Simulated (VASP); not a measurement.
# W4O: core-level shifts, part 3 of 4

Aim: how the core levels of W4O differ from atom to atom, with and without the screening of the hole.

VASP 6.6.1, plane waves and PAW; the level of theory is named at each step.

Still holding for the runs below: This run has no spin polarisation, although W can carry a moment.

So far. Step 2 (Relaxation): The forces on the free atoms are under 0.05 eV/Å, while the fixed ones keep up to 1.1 eV/Å.

**3. Initial state**

Level of this step: PBEsol, no spin polarisation; plane waves and PAW (O, W) (VASP).

The cell without a hole gives, with ICORELEVEL = 1, the Kohn-Sham core levels of the initial state.

INCAR reads:

```
SYSTEM = W4O
PREC = Normal
ENCUT = 400
EDIFF = 1E-05
NELM = 120
ISMEAR = 0
SIGMA = 0.1
LREAL = Auto
ALGO = Fast
GGA = PS
NBANDS = 80
LORBIT = 11
LWAVE = .FALSE.
LCHARG = .FALSE.
KPAR = 2
NCORE = 4
ICORELEVEL = 1
ISIF = 0
LVHAR = .TRUE.
```

POSCAR reads:

```
W4O
1.0
    6.3400000000      0.0000000000      0.0000000000
    3.1700000000      4.4830569927      0.0000000000
    0.0000000000      0.0000000000     23.6745854891
O W
4 16
Direct
    0.0016247969      0.0002061742      0.6744399631
    0.5016521198      0.4996595094      0.6744393656
    0.0014401513      0.5002590884      0.6744458161
    0.5018025476      0.9997414209      0.6744412928
    0.0000258554      0.0002144580      0.6020862215
    0.5008116108      0.9998299673      0.6020857231
    0.9999406487      0.5002602099      0.6020943432
    0.5007382678      0.4998125343      0.6020839275
    0.7499642578      0.4999772884      0.5031441997
    0.2499563781      0.4999739954      0.5032671446
    0.7500128465      0.9999830614      0.5031341417
    0.2499902008      0.9999857928      0.5032699409
    0.0000000000      0.0000000000      0.4114762010
    0.5000000000      0.0000000000      0.4114762010
    0.0000000000      0.5000000000      0.4114762010
    0.5000000000      0.5000000000      0.4114762010
    0.7500000000      0.5000000000      0.3167954090
    0.2500000000      0.5000000000      0.3167954090
    0.7500000000      0.0000000000      0.3167954090
    0.2500000000      0.0000000000      0.3167954090
```

KPOINTS reads:

```
Automatic mesh
0
Gamma
4 5 1
0 0 0
```

Potentials, in the order of the species: O and W (PBE family, release 64).

On the command line:

```bash
> mpirun -np 8 vasp_std
```

Log:

```text
[banner, memory and clock lines left out]
running    8 mpi-ranks, on    1 nodes
 distrk:  each k-point on    4 cores,    2 groups
 distr:  one band on    4 cores,    1 groups

 POSCAR found type information on POSCAR O W
 POSCAR found :  2 types and      20 ions
 [... a notice as in an earlier step ...]

 LDA part: xc-table for (Slater+PW92), standard interpolation
|                                                                             |
|           W    W    AA    RRRRR   N    N  II  N    N   GGGG   !!!           |
|           W    W   A  A   R    R  NN   N  II  NN   N  G    G  !!!           |
|           W    W  A    A  R    R  N N  N  II  N N  N  G       !!!           |
|           W WW W  AAAAAA  RRRRR   N  N N  II  N  N N  G  GGG   !            |
|           WW  WW  A    A  R   R   N   NN  II  N   NN  G    G                |
|           W    W  A    A  R    R  N    N  II  N    N   GGGG   !!!           |
|                                                                             |
|     Your reciprocal lattice and k-lattice belong to different lattice       |
|     classes:                                                                |
|                                                                             |
|        The reciprocal lattice is base centered orthorhombic,                |
|        whereas your k-lattice is simple monoclinic.                         |
|                                                                             |
|     Results are often still useful ...                                      |
|                                                                             |

 POSCAR, INCAR and KPOINTS ok, starting setup
 FFT: planning ... GRIDC
 FFT: planning ... GRID_SOFT
 FFT: planning ... GRID
 WAVECAR not read
 entering main loop
       N       E                     dE             d eps       ncg     rms          rms(c)
DAV:   1     0.638593756830E+03    0.63859E+03   -0.42347E+04  1768   0.101E+03
DAV:   2    -0.162702166950E+03   -0.80130E+03   -0.76125E+03  2432   0.272E+02
DAV:   3    -0.253622218975E+03   -0.90920E+02   -0.88106E+02  2096   0.908E+01
DAV:   4    -0.259222503580E+03   -0.56003E+01   -0.55191E+01  2752   0.193E+01
DAV:   5    -0.259359917510E+03   -0.13741E+00   -0.13697E+00  2520   0.334E+00    0.947E+01
RMM:   6    -0.261666937427E+03   -0.23070E+01   -0.75690E+01  2298   0.200E+01    0.476E+01
RMM:   7    -0.448042815039E+03   -0.18638E+03   -0.44910E+02  3251   0.488E+01    0.530E+01
RMM:   8    -0.278988555456E+03    0.16905E+03   -0.71282E+01  2232   0.213E+01    0.396E+01
RMM:   9    -0.255221412631E+03    0.23767E+02   -0.43727E+01  2111   0.166E+01    0.253E+01
RMM:  10    -0.243736926733E+03    0.11484E+02   -0.18792E+01  2045   0.116E+01    0.129E+01
RMM:  11    -0.241501030151E+03    0.22359E+01   -0.10104E+01  2529   0.628E+00    0.875E+00
RMM:  12    -0.241998045602E+03   -0.49702E+00   -0.85213E-01  2621   0.228E+00    0.935E+00
RMM:  13    -0.241864689773E+03    0.13336E+00   -0.39290E-01  2707   0.110E+00    0.936E+00
RMM:  14    -0.240729263862E+03    0.11354E+01   -0.51583E-01  2625   0.121E+00    0.811E+00
RMM:  15    -0.239658190166E+03    0.10711E+01   -0.64202E+00  3392   0.431E+00    0.546E+00
RMM:  16    -0.239475914835E+03    0.18228E+00   -0.30242E-01  2471   0.122E+00    0.465E+00
RMM:  17    -0.239417391260E+03    0.58524E-01   -0.17224E-01  2496   0.886E-01    0.282E+00
RMM:  18    -0.239419395647E+03   -0.20044E-02   -0.21993E-01  2623   0.887E-01    0.150E+00
RMM:  19    -0.239401694996E+03    0.17701E-01   -0.23592E-02  2249   0.441E-01    0.979E-01
RMM:  20    -0.239400902715E+03    0.79228E-03   -0.15933E-02  2594   0.246E-01    0.772E-01
RMM:  21    -0.239398888073E+03    0.20146E-02   -0.52258E-03  2739   0.146E-01    0.431E-01
RMM:  22    -0.239398291891E+03    0.59618E-03   -0.17243E-03  2713   0.828E-02    0.271E-01
RMM:  23    -0.239397648713E+03    0.64318E-03   -0.18793E-03  2597   0.788E-02    0.995E-02
RMM:  24    -0.239397599545E+03    0.49169E-04   -0.10403E-03  2674   0.589E-02    0.434E-02
RMM:  25    -0.239397974889E+03   -0.37534E-03   -0.37767E-04  2578   0.362E-02    0.450E-02
RMM:  26    -0.239398197696E+03   -0.22281E-03   -0.97042E-05  2077   0.242E-02    0.239E-02
RMM:  27    -0.239398288845E+03   -0.91149E-04   -0.20309E-05  1472   0.123E-02    0.199E-02
RMM:  28    -0.239398408258E+03   -0.11941E-03   -0.15147E-05  1335   0.102E-02    0.128E-02
RMM:  29    -0.239398527391E+03   -0.11913E-03   -0.14071E-05  1350   0.944E-03    0.114E-02
RMM:  30    -0.239398562633E+03   -0.35242E-04   -0.10392E-05  1260   0.881E-03    0.527E-03
RMM:  31    -0.239398576339E+03   -0.13706E-04   -0.24353E-06  1146   0.597E-03    0.639E-03
RMM:  32    -0.239398599562E+03   -0.23224E-04   -0.11267E-05  1201   0.759E-03    0.870E-03
RMM:  33    -0.239398607367E+03   -0.78048E-05   -0.18122E-06  1106   0.565E-03
   1 F= -.23939861E+03 E0= -.23936321E+03  d E =-.708010E-01
```

Run time: 87 s. Hardware: 8 MPI ranks of AMD EPYC 7R43, shared host; peak memory 1.6 GiB.

OUTCAR, selected parts (step 3):

```text
The static configuration has the point symmetry C_1 .

 Found     11 irreducible k-points:

   k-points           NKPTS =     11   k-points in BZ     NKDIM =     11   number of bands    NBANDS=     80

   NELECT =     120.0000    total number of electrons

 the core state eigenenergies are
   1-  1s   -507.4074
   2-  1s   -507.4072
   3-  1s   -507.4072
   4-  1s   -507.4073
   5-  1s -69463.2869  2s -11984.1299  2p -10477.7177  3s  -2756.8935  3p  -2311.0055
       3d  -1798.9601  4s   -565.4390  4p   -419.2299  4d   -234.1159  4f    -29.0311
       5s    -74.8045  5p    -39.0685
   6-  1s -69463.2871  2s -11984.1301  2p -10477.7178  3s  -2756.8936  3p  -2311.0057
       3d  -1798.9602  4s   -565.4391  4p   -419.2300  4d   -234.1160  4f    -29.0312
       5s    -74.8045  5p    -39.0685
   7-  1s -69463.2869  2s -11984.1299  2p -10477.7177  3s  -2756.8935  3p  -2311.0055
       3d  -1798.9601  4s   -565.4390  4p   -419.2299  4d   -234.1159  4f    -29.0311
       5s    -74.8045  5p    -39.0686
   8-  1s -69463.2869  2s -11984.1300  2p -10477.7177  3s  -2756.8935  3p  -2311.0056
       3d  -1798.9601  4s   -565.4391  4p   -419.2300  4d   -234.1159  4f    -29.0312
       5s    -74.8045  5p    -39.0685
   9-  1s -69463.2135  2s -11984.0188  2p -10477.6100  3s  -2756.7480  3p  -2310.8600
       3d  -1798.8180  4s   -565.2408  4p   -419.0259  4d   -233.9046  4f    -28.7973
       5s    -74.4675  5p    -38.6717
  10-  1s -69463.2179  2s -11984.0230  2p -10477.6142  3s  -2756.7518  3p  -2310.8638
       3d  -1798.8218  4s   -565.2439  4p   -419.0290  4d   -233.9076  4f    -28.8001
       5s    -74.4691  5p    -38.6727
  11-  1s -69463.2132  2s -11984.0186  2p -10477.6097  3s  -2756.7478  3p  -2310.8598
       3d  -1798.8178  4s   -565.2406  4p   -419.0257  4d   -233.9044  4f    -28.7972
       5s    -74.4674  5p    -38.6716
  12-  1s -69463.2179  2s -11984.0230  2p -10477.6142  3s  -2756.7518  3p  -2310.8638
       3d  -1798.8218  4s   -565.2439  4p   -419.0290  4d   -233.9076  4f    -28.8001
       5s    -74.4691  5p    -38.6726
  13-  1s -69463.4976  2s -11984.3080  2p -10477.8990  3s  -2757.0326  3p  -2311.1446
       3d  -1799.1036  4s   -565.5185  4p   -419.3030  4d   -234.1811  4f    -29.0714
       5s    -74.7285  5p    -38.9246
  14-  1s -69463.4978  2s -11984.3081  2p -10477.8991  3s  -2757.0327  3p  -2311.1447
       3d  -1799.1037  4s   -565.5186  4p   -419.3031  4d   -234.1812  4f    -29.0714
       5s    -74.7285  5p    -38.9246
  15-  1s -69463.4978  2s -11984.3081  2p -10477.8991  3s  -2757.0327  3p  -2311.1447
       3d  -1799.1037  4s   -565.5186  4p   -419.3031  4d   -234.1812  4f    -29.0714
       5s    -74.7285  5p    -38.9246
  16-  1s -69463.4978  2s -11984.3081  2p -10477.8991  3s  -2757.0327  3p  -2311.1447
       3d  -1799.1038  4s   -565.5186  4p   -419.3031  4d   -234.1812  4f    -29.0715
[...]
3d  -1799.2102  4s   -565.5697  4p   -419.3485  4d   -234.2192  4f    -29.0866
       5s    -74.6392  5p    -38.7767

 E-fermi :  -0.6763

 k-point     1 :       0.0000    0.0000    0.0000
  band No.  band energies     occupation
    ...
     53      -1.2639      2.00000
     54      -1.2198      2.00000
     55      -1.2021      2.00000
     56      -1.0431      2.00000
     57      -1.0418      2.00000
     58      -0.0482      0.00000
     59       0.0734      0.00000
     60       0.4331      0.00000
     61       0.4339      0.00000
     62       0.6230      0.00000
    ...

 k-point     2 :       0.2500   -0.0000    0.0000
  band No.  band energies     occupation
    ...
     55      -1.5633      2.00000
     56      -1.2386      2.00000
     57      -1.1266      2.00000
     58      -0.8994      1.99839
     59      -0.8405      1.97974
     60      -0.4522      0.00152
     61      -0.3647      0.00001
     62      -0.0071      0.00000
     63       0.0015      0.00000
     64       0.4920      0.00000
    ...

 POSITION                                       TOTAL-FORCE (eV/Angst)
 -----------------------------------------------------------------------------------
      0.01095      0.00092     15.96709         0.006151     -0.006079      0.049314
      4.76440      2.24000     15.96707        -0.005124      0.007063      0.049328
      1.59495      2.24269     15.96723         0.008038     -0.006810      0.051262
      6.35061      4.48190     15.96712        -0.010156      0.005529      0.048549
      0.00084      0.00096     14.25414        -0.002693     -0.007748     -0.009673
      6.34461      4.48229     14.25413        -0.010266      0.007960     -0.008109
      7.92545      2.24270     14.25433         0.001735     -0.010759     -0.011141
      4.75909      2.24069     14.25409        -0.004692      0.008618     -0.008062
      6.33970      2.24143     11.91173         0.006044      0.001381      0.022374
      3.16964      2.24141     11.91464         0.007973      0.002241      0.013024
      7.92503      4.48298     11.91149         0.001715      0.000351      0.024767
      4.75489      4.48299     11.91471         0.004323      0.000131      0.009383
      0.00000      0.00000      9.74153         0.003176     -0.008420     -1.066981
      3.17000      0.00000      9.74153        -0.003154      0.007510     -1.066579
      1.58500      2.24153      9.74153         0.002464     -0.008849     -1.066739
      4.75500      2.24153      9.74153        -0.002902      0.008006     -1.066633
      6.34000      2.24153      7.50000        -0.000695     -0.000014      1.010099
      3.17000      2.24153      7.50000        -0.000726     -0.000039      1.007964
      4.75500      0.00000      7.50000        -0.000620     -0.000017      1.009988
      1.58500      0.00000      7.50000        -0.000590     -0.000056      1.007865
 -----------------------------------------------------------------------------------
    total drift:                                0.004501      0.001102      0.174426

  FREE ENERGIE OF THE ION-ELECTRON SYSTEM (eV)
  ---------------------------------------------------
  free  energy   TOTEN  =      -239.3986073670 eV

  energy  without entropy=     -239.3278063634  energy(sigma->0) =     -239.36320687

 total charge
# of ion       s       p       d       tot
------------------------------------------
    1        1.635   3.302   0.000   4.936
    2        1.635   3.302   0.000   4.936
    3        1.635   3.302   0.000   4.936
    4        1.635   3.302   0.000   4.936
    5        0.728   0.780   4.430   5.938
    6        0.728   0.780   4.430   5.938
    7        0.728   0.780   4.430   5.938
    8        0.728   0.780   4.430   5.938
    9        0.671   0.686   4.213   5.569
   10        0.670   0.686   4.211   5.567
   11        0.671   0.686   4.213   5.569
   12        0.670   0.685   4.211   5.567
   13        0.674   0.714   4.204   5.592
   14        0.674   0.714   4.204   5.592
   15        0.674   0.714   4.204   5.592
   16        0.674   0.714   4.204   5.592
   17        0.666   0.526   4.035   5.227
   18        0.666   0.526   4.035   5.227
   19        0.666   0.526   4.035   5.227
   20        0.666   0.526   4.035   5.227
--------------------------------------------------
tot         17.491  24.033  67.524 109.048

[... 5 parts as in an earlier step ...]

[... 6 further parts left out ...]
```

These are scalar-relativistic Kohn-Sham levels of the ground state, with no core hole, so they are not binding energies.

This step gave:

| Quantity | Value |
| --- | --- |
| free energy (TOTEN) | -239.3986 eV |
| energy at zero smearing | -239.3632 eV |
| Fermi energy | -0.6763 eV |

The two shallowest core shells; atoms whose shallowest level rounds to another's at 0.01 eV are left out. Core levels, by row:

| atom | shell | level below the Fermi level (eV) |
| --- | --- | --- |
| O1 | 1s | 506.7 |
| W5 | 5p | 38.39 |
| W5 | 4f | 28.35 |
| W9 | 5p | 38 |
| W9 | 4f | 28.12 |
| W13 | 5p | 38.25 |
| W13 | 4f | 28.4 |
| W17 | 5p | 38.1 |
| W17 | 4f | 28.41 |

**Correction: LASPH was left off**

The input of the run in step 3 doesn't set LASPH, which is off by default. Inside the PAW spheres, exchange and correlation then miss part of what the density's non-spherical shape contributes. That usually matters most for d and f shells, such as those of W, and VASP doesn't warn of it.

The rerun turns LASPH on. Its thresholds are tighter too, and the first input is also run with tightened thresholds, to tell their effect from the setting's. Changes to INCAR:

```diff
-EDIFF = 1E-05
+EDIFF = 1E-08
-NELM = 120
+NELM = 300
+LASPH = .TRUE.
```

Started by `mpirun -np 8 vasp_std`, it ends with:

```text
RMM:  42    -0.239472708950E+03   -0.21635E-07   -0.99200E-10  1012   0.112E-04    0.481E-05
RMM:  43    -0.239472708960E+03   -0.10010E-07   -0.52497E-10   813   0.865E-05    0.399E-05
RMM:  44    -0.239472708965E+03   -0.49076E-08   -0.72645E-10   853   0.895E-05
   1 F= -.23947271E+03 E0= -.23943724E+03  d E =-.709345E-01
```

The runs of the test:

| run | LASPH | largest force (eV/Å) | wall time |
| --- | --- | --- | --- |
| first run | off | 1.067 | 87 s |
| tighter thresholds | off | 1.067 | 1.7 min |
| rerun | on | 1.065 | 1.9 min |

The first run was on 8 MPI ranks of AMD EPYC 7R43 (Zen 3), shared host. The new runs used another build of VASP 6.6.1, on 8 MPI ranks of AMD EPYC (Zen 3) in a virtual machine, shared host.

Single force components change by up to 0.041 eV/Å. These values supersede the first ones. Other numbers and conclusions above still rest on the first settings, and may be off too.

(Continued in part 4 of 4.)

[Lines on the potential files, build, host, timing and source positions are cut from VASP's logs without a mark.]

[Logs are printed without paths, hosts, clocks, repeated set-up lines and the standing remarks that a program may print on its own settings, such as how far it seeks lower states.]

[Hosts, paths, dates, database ids (printed as entryN), source tags and the programs' standing remarks are cut or masked in the printed files.]
